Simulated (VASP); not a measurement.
Crystal: MgS.

```xyz
2
Lattice="0.0000 2.5450 2.5450 2.5450 0.0000 2.5450 2.5450 2.5450 0.0000" Properties=species:S:1:pos:R:3 pbc="T T T"
Mg    0.0000    0.0000    0.0000
S     2.5450    2.5450    2.5450
```

Base run:

| Quantity | Value |
| --- | --- |
| Program | VASP 6.6.1 |
| Functional | LDA |
| Potentials or basis | VASP PAW LDA potentials, release 64 (Mg_sv, S) |
| Cutoff | 600 eV |
| k mesh | 8 × 8 × 8 |
| Occupations | gaussian, width 0.01 eV |
| Spin | no spin polarisation |

Its results: band gap on the k mesh 2.73 eV, indirect (least direct gap 4.06 eV); pressure 2.0 GPa.

**Question.** The run is repeated on the same cell with these changes: potentials or basis from VASP PAW LDA potentials, release 64 (Mg_sv, S) to VASP PAW LDA potentials, release 64 (Mg, S); cutoff from 600 eV to 520 eV; further incar settings from ALGO = Normal; EDIFF = 1e-06; NBANDS = 15 to ALGO = Normal; EDIFF = 1e-07; NBANDS = 11; valence electrons from 16 to 8. What comes out?

**Answer.** Band gap on the k mesh 2.70 eV, indirect (least direct gap 4.03 eV); pressure 1.4 GPa.

Caveats: the cutoff is under 1.25 times the usual one of these potentials, so pressure, stress and relaxed cells hold a basis-set (Pulay) error (some runs).

A k mesh can miss the band edges.

A second look at the settings:

There is a fault in the input of one of the VASP runs behind these results (MgS, LDA, 8×8×8 mesh, Mg_sv). ENCUT = 600 eV leaves little margin over the default cutoff (ENMAX) of the Mg_sv potential. An incomplete basis shows most in the stress, where it acts as a false pressure (Pulay stress), and so also in a relaxed cell. The usual choice for stresses is about 1.3 times the largest ENMAX.

The run was repeated with this line in the INCAR, and nothing else changed:

```
ENCUT = 650
```

|  | first run | second run |
| --- | --- | --- |
| pressure (GPa) | 2.04 | 1.88 |
| gap on the k mesh (eV) | 2.73 | 2.73 |

Here the changes are small in absolute terms, which could only be known by checking.

Both runs used VASP 6.6.1, the later one in a build with local bug fixes that don't change this comparison. The second took 6.9 s on one core of an Intel Xeon 6975P-C, on a shared host.

The runs were started with `mpirun -np 1 vasp_std > vasp.out`.
